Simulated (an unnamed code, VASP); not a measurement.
# Cross-check of RbCdF3 between VASP and the unnamed code, part 2 of 2

Wanted: the spread between two codes on one cell, functional and k mesh.

VASP 6.6.1 and the unnamed code.

So far. Step 3 (unnamed code: single point, LDA): The run ends at a pressure of -4.25 GPa.

**6. The unnamed code: dielectric response, LDA**

Level of this step: the unnamed code beside VASP: Kohn-Sham DFT, plane waves, LDA (unnamed code).

The response to a field tests empty states and converges slowly with the mesh.

File input.yaml:

```yaml
crystal:
  lattice:
    - [4.42498073, 0.0, 0.0]
    - [0.0, 4.42498073, 0.0]
    - [0.0, 0.0, 4.42498073]
  atoms:
    - { symbol: Cd, position: [0.5, 0.5, 0.5] }
    - { symbol: Rb, position: [0.0, 0.0, 0.0] }
    - { symbol: F, position: [0.0, 0.5, 0.5] }
    - { symbol: F, position: [0.5, 0.0, 0.5] }
    - { symbol: F, position: [0.5, 0.5, 0.0] }
hamiltonian:
  xc: lda
  pseudopotentials: { kind: paw }
kpoints:
  mp_grid: { grid: [7, 7, 7] }
scf:
  occupations: { method: fixed }
dielectric:
  method: response
```

Command:

```sh
> dft run input.yaml --threads 2 --pin off --max-ram 4608MiB --backend cpu --events-out ev --progress --plain --runs-dir out
```

Numbers of over 12 decimals in the logs are rounded to 6 here.

Output:

```text
[...]
Crystal: 5 atoms, lattice volume = 86.643 Å³
Basis set: ecut = 420 eV, 1743 PW (Γ), exchange–correlation on 60×60×60 points (8 copies of the dense FFT grid, shifted against one another)
Bands: 30, of which v1, the nominal top of the filled ones, is band 25 counted from 1 (24 counted from 0)
Symmetry: 48 space group operations
k-points: 40 of 343 (irreducible under 8 space group operations, time reversal used)
[...]
1.23435   -0.00000   -0.00000
         0.00000    1.23435    0.00000
[...]
site 2:
[...]
site 3:
[...]
0.00000    0.00000   -0.91151
    site 4:
        -0.91151    0.00000    0.00000
         0.00000   -0.91151    0.00000
         0.00000    0.00000   -1.78955
  Z* charge neutrality: 1.843e-5 e pre-enforcement
  k-mesh period / interband length: 31.0 Å / 1.16 Å = 26.72 at k = (0.0000, 0.0000, 0.0000), direct gap 4.456 eV — 14 or more, which is no proof of convergence
[key lines of the parts left out:]
SCF converged after 9 iterations
Free energy (F): -13673.650029 eV
Fermi energy:    3.825293 eV
```

The job ended after 30 s (2 threads of Arm Neoverse N1, shared host; peak memory 0.58 GiB).

**7. VASP: dielectric response, LDA**

The same cell, functional (in two slightly different forms) and mesh now go to VASP, with its own data sets and cutoff.

File INCAR:

```
SYSTEM = RbCdF3
PREC = Accurate
ENCUT = 520
EDIFF = 1E-08
NELM = 100
ISMEAR = 0
SIGMA = 0.01
LREAL = .FALSE.
ALGO = Normal
GGA = CA
NBANDS = 27
LWAVE = .FALSE.
LCHARG = .FALSE.
KPAR = 4
LEPSILON = .TRUE.
```

File POSCAR:

```
RbCdF3
1.0
    4.4249807300      0.0000000000      0.0000000000
    0.0000000000      4.4249807300      0.0000000000
    0.0000000000      0.0000000000      4.4249807300
Cd Rb F
1 1 3
Direct
    0.5000000000      0.5000000000      0.5000000000
    0.0000000000      0.0000000000      0.0000000000
    0.0000000000      0.5000000000      0.5000000000
    0.5000000000      0.0000000000      0.5000000000
    0.5000000000      0.5000000000      0.0000000000
```

File KPOINTS:

```
Automatic mesh
0
Gamma
7 7 7
0 0 0
```

The projector-augmented-wave data sets are Cd, Rb_sv and F (PBE family, release 64).

Command:

```sh
> mpirun -np 4 vasp_std
```

Output:

```text
[banner, memory and clock lines left out]
running    4 mpi-ranks, on    1 nodes
[...]
[... a notice as in an earlier step ...]

 LDA part: xc-table for (Slater(with rela. corr.)+CA(PZ))
 , standard interpolation
 POSCAR, INCAR and KPOINTS ok, starting setup
[...]
entering main loop
       N       E                     dE             d eps       ncg     rms          rms(c)
DAV:   1     0.317028263160E+03    0.31703E+03   -0.23229E+04  1080   0.151E+03
DAV:   2    -0.541762017485E+01   -0.32245E+03   -0.31527E+03  1255   0.364E+02
DAV:   3    -0.238158125982E+02   -0.18398E+02   -0.18334E+02  1289   0.915E+01
DAV:   4    -0.242061164610E+02   -0.39030E+00   -0.38997E+00  1647   0.108E+01
[...]
DAV:  13    -0.218924316334E+02    0.78558E-06   -0.69635E-06  1231   0.205E-02    0.717E-03
DAV:  14    -0.218924315215E+02    0.11188E-06   -0.85578E-07  1447   0.660E-03    0.961E-04
DAV:  15    -0.218924315282E+02   -0.67444E-08   -0.32501E-08  1158   0.150E-03
   1 F= -.21892432E+02 E0= -.21892432E+02  d E =-.182389E-16
[...]
RMM:  14    -0.373819087149E+00    0.75188E-07   -0.59439E-07  3378   0.625E-04    0.325E-05
RMM:  15    -0.373818758361E+00    0.32879E-06   -0.65986E-07  3282   0.620E-04    0.380E-06
 change of polarisation eV/A/(eV/A) component  2 :    -0.087     0.708    -0.065
 dielectric tensor                  component  2 :    -0.182     2.479    -0.136
 Linear response to external field, progress :
  Direction:   3
       N       E                     dE             d eps       ncg     rms          rms(c)
RMM:   1    -0.371359640273E+00   -0.37136E+00   -0.99795E-01  4173   0.292E+00
RMM:   2    -0.380800457990E+00   -0.94408E-02   -0.30751E-02  3937   0.612E-01    0.980E-01
RMM:   3    -0.363336843994E+00    0.17464E-01   -0.23979E-02  3520   0.684E-01    0.518E-01
RMM:   4    -0.368695371115E+00   -0.53585E-02   -0.16747E-02  3471   0.625E-01    0.120E-01
[...]
RMM:  13    -0.373819101933E+00    0.30698E-06   -0.78258E-07  3981   0.659E-04    0.436E-05
RMM:  14    -0.373819091354E+00    0.10579E-07   -0.79112E-07  3322   0.622E-04    0.283E-05
RMM:  15    -0.373818861397E+00    0.22996E-06   -0.66676E-07  3256   0.619E-04    0.259E-06
 change of polarisation eV/A/(eV/A) component  3 :    -0.068    -0.085     0.708
 dielectric tensor                  component  3 :    -0.142    -0.177     2.479
 Born effective charges drift removed
```

Parts of OUTCAR (step 7):

```text
  Total       -1.9923222     -1.9923222     -1.9923222      0.0000000     -0.0000000      0.0000000
  in kB      -36.8413899    -36.8413899    -36.8413899      0.0000000     -0.0000000      0.0000000
  external PRESSURE =     -36.8413899 kB  Pullay stress =       0.0000000 kB

 POSITION                                       TOTAL-FORCE (eV/Angst)
 -----------------------------------------------------------------------------------
      2.21249      2.21249      2.21249         0.000000      0.000000      0.000000
      0.00000      0.00000      0.00000         0.000000      0.000000      0.000000
      0.00000      2.21249      2.21249         0.000000      0.000000      0.000000
      2.21249      0.00000      2.21249         0.000000      0.000000      0.000000
      2.21249      2.21249      0.00000         0.000000      0.000000      0.000000
 -----------------------------------------------------------------------------------
    total drift:                                0.000000      0.000000      0.000000

 MACROSCOPIC STATIC DIELECTRIC TENSOR (including local field effects in DFT)
 ------------------------------------------------------
           2.479150     0.000000    -0.000000
           0.000000     2.479150    -0.000000
           0.000000     0.000000     2.479150
 ------------------------------------------------------

[... 2 further parts left out ...]
```

Energies printed during the response cycles are not total energies of the cell.

**8. Comparison**

What differs besides the data sets and the points named for the pairs above, as far as they apply: the cutoff is 420 eV in the unnamed code and 520 eV in VASP. Total energies have different zeros and are not compared.

Both answers:

```csv
quantity,unnamed code,VASP,difference
ε∞ xx,2.50,2.48,+0.92 %
ε∞ yy,2.50,2.48,+0.92 %
ε∞ zz,2.50,2.48,+0.92 %
Born charge of Cd1 (mean of the diagonal) (e),2.38,2.35,+0.03
Born charge of Rb2 (mean of the diagonal) (e),1.23,1.23,0.00
Born charge of F3 (mean of the diagonal) (e),-1.20,-1.19,-0.01
```

**9. Outcome**

```
difference in pressure (single point, LDA)     : 3.8 GPa
difference in ε∞ xx (dielectric response, LDA) : 0.92 %
```

In words: The difference in pressure is 3.8 GPa (single point, LDA), beyond the 1 GPa picked in this series as the mark of a large difference. Single point, LDA, cores kept as stored: the difference in gap on the k mesh goes from 0.0057 to 0.011 eV. Single point, LDA, the unnamed code's all-electron LAPW method: the difference in gap on the k mesh goes from 0.0057 to -0.0089 eV. Single point, LDA, the unnamed code's larger PAW set (cutoff 1300 eV): the difference in gap on the k mesh goes from 0.0057 to -0.0062 eV. 1 further run of this series is not shown here. How closely two codes agree says nothing of how well the functional describes the real material.

**Correction: too low a cutoff for the pressure**

The run discussed here is shown in an earlier part, not in this one.

VASP's single point of RbCdF3 at LDA has ENCUT = 420 eV. The stress converges more slowly with the cutoff than energy differences do. VASP takes it at a fixed set of plane waves, and what an incomplete set leaves out, the Pulay stress, makes the pressure too low and a relaxed cell too small. VASP doesn't warn of that.

Below, "first run" is VASP's single point of RbCdF3 at LDA, whose input and log are not printed here. The reruns raise the cutoff. Changes from the first run's INCAR to the rerun's:

```diff
-ENCUT = 420
+ENCUT = 1050
```

Started by `mpirun -np 4 vasp_std`, the last run ends with:

```text
DAV:  13    -0.218922207686E+02    0.58177E-06   -0.61143E-06   604   0.198E-02    0.872E-03
DAV:  14    -0.218922205386E+02    0.23000E-06   -0.13553E-06   703   0.106E-02    0.838E-04
DAV:  15    -0.218922205484E+02   -0.97834E-08   -0.69245E-08   636   0.228E-03
   1 F= -.21892221E+02 E0= -.21892221E+02  d E =-.306405E-21
 writing wavefunctions
```

The runs side by side:

| run | ENCUT (eV) | pressure (GPa) | gap (eV) |
| --- | --- | --- | --- |
| first run | 420 | -8.06 | 2.895 |
| the same again | 420 | -8.06 | 2.895 |
| test | 550 | -3.61 | 2.887 |
| test | 670 | -3.73 | 2.889 |
| test | 840 | -3.51 | 2.890 |
| rerun | 1050 | -3.49 | 2.890 |

The last two rows agree within 0.001 eV and 0.03 GPa, so the tabulated values have converged to about that. From 1050 eV on, VASP warns "PSMAXN for non-local potential too small": the cutoff passes the end of the projectors' tables, which is a reason not to raise it further than needed. The first run was on 4 MPI ranks of AMD EPYC 7R43 (Zen 3), shared host. The later ones used another build of VASP 6.6.1, on AMD EPYC (Zen 3 and Zen 4) in virtual machines on shared hosts, so their times compare only roughly.

The pressure goes from -8.06 to -3.49 GPa. This run's gap moves by 4.9 meV. The new pressure replaces the first one wherever that is printed or used.

[Lines on the potential files, build, host, timing and source positions are cut from VASP's logs without a mark.]

[Logs are printed without paths, hosts, clocks, repeated set-up lines and the standing remarks that a program may print on its own settings, such as how far it seeks lower states.]

[Hosts, paths, dates, database ids (printed as entryN), source tags and the programs' standing remarks are cut or masked in the printed files.]
